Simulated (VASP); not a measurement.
Mg3B: relaxation of cell and atoms with PBE

Crystal: Mg3B.

```
Mg B
1.0
     3.93689    0.00000    0.00000
     0.00000    3.93689    0.00000
     0.00000    0.00000    3.93689
Mg B
3 1
Direct
  0.00000 0.50000 0.50000
  0.50000 0.00000 0.50000
  0.50000 0.50000 0.00000
  0.00000 0.00000 0.00000
```

The cell was built by a generator and needn't be a form met in nature.

```yaml
Program: VASP 6.6.1
Task: relaxation of cell and atoms
Functional: PBE
Potentials_or_basis: VASP PAW PBE potentials, release 64 (Mg, B)
Cutoff: 600 eV
k_mesh: 4 × 4 × 4
Occupations: gaussian, width 0.1 eV
Spin: no spin polarisation
Dipole_correction: no
Further_INCAR_settings: ALGO = Normal; EDIFF = 1e-07; IBRION = 2; EDIFFG = -0.04; NSW = 90; ISIF = 3
```

- Relaxed volume: 16.54 Å³/atom
- Relaxed cell: a = 4.044 Å, b = 4.044 Å, c = 4.044 Å, α = 90.00°, β = 90.00°, γ = 90.00°
- Space group after relaxing (to 0.05 Å): Pm-3m (No. 221)
- Energy gained by relaxing: 19.7 meV/atom
- Ionic steps: 3
- Pressure after relaxing: 0.0 GPa

Step by step:
```
step  energy change (eV)  largest force (eV/Å)  pressure (GPa)  volume (Å³)
   1              0.0000                0.0000            5.30        61.02
   2             -0.0781                0.0000            0.46        65.59
   3             -0.0789                0.0000           -0.02        66.15
```

Final structure:
```
Mg B
1.0
     4.04420    0.00000    0.00000
     0.00000    4.04420    0.00000
     0.00000    0.00000    4.04420
Mg B
3 1
Direct
  0.00000 0.50000 0.50000
  0.50000 0.00000 0.50000
  0.50000 0.50000 0.00000
  0.00000 0.00000 0.00000
```

Levels at points of the mesh, in eV from the Fermi level:
```csv
k point,band 1,band 2,band 3,band 4,band 5,band 6,band 7,band 8
"(0.00, 0.00, 0.00)",-8.96,-1.89,-1.12,-1.12,-1.12,1.97,1.97,5.27
"(0.50, 0.00, 0.00)",-7.38,-6.15,-0.09,-0.09,0.83,1.37,2.18,2.18
"(0.50, 0.50, 0.00)",-6.20,-4.11,-4.11,-3.84,0.63,3.47,3.80,4.44
"(0.50, 0.50, 0.50)",-5.26,-2.75,-2.75,-2.75,-2.34,-0.75,-0.75,-0.75
```

Run time: 22 s on 1 thread of AMD EPYC 7R43 64-Core Processor (Zen 3), on a shared host, peak memory 0.15 GiB.

Caveat: the k mesh is coarse (spacing up to 0.40 Å⁻¹), so the values aren't converged; the bands computed are all filled at some k points, so no gap is given.

A closer look at the VASP input:

There is a warning in the output of the VASP run above:

```
Your highest band is occupied at some k-points! Unless you are
performing a calculation for an insulator or semiconductor, without
unoccupied bands, you have included TOO FEW BANDS!! Please increase
the parameter NBANDS in file INCAR to ensure that the highest band
is unoccupied at all k-points. It is always recommended to include
a few unoccupied bands to accelerate the convergence of
molecular-dynamics runs (even for insulators or semiconductors),
since the presence of unoccupied bands improves wavefunction
prediction and helps to suppress 'band-crossings'.
```

With 8 bands the highest one wasn't always empty. A run without an empty band can't tell whether further states should be occupied, and if they should, its results are off.

So the calculation was run again with this line in the INCAR, and nothing else changed:

```
NBANDS = 14
```

The warning no longer appears.

|  | first run | second run |
| --- | --- | --- |
| relaxed volume per atom (Å³) | 16.54 | 16.54 |
| relaxed length of the first cell vector (Å) | 4.044 | 4.044 |

Here the values hardly move, which could only be known by checking.

Both runs used VASP 6.6.1, the later one in a build with local bug fixes. The second took 20 s on one core of an Intel Xeon 6975P-C, on a shared host.

The calculation was launched with:

```sh
cat potpaw_PBE.64/Mg/POTCAR potpaw_PBE.64/B/POTCAR > POTCAR
mpirun -np 1 vasp_std > vasp.out
```
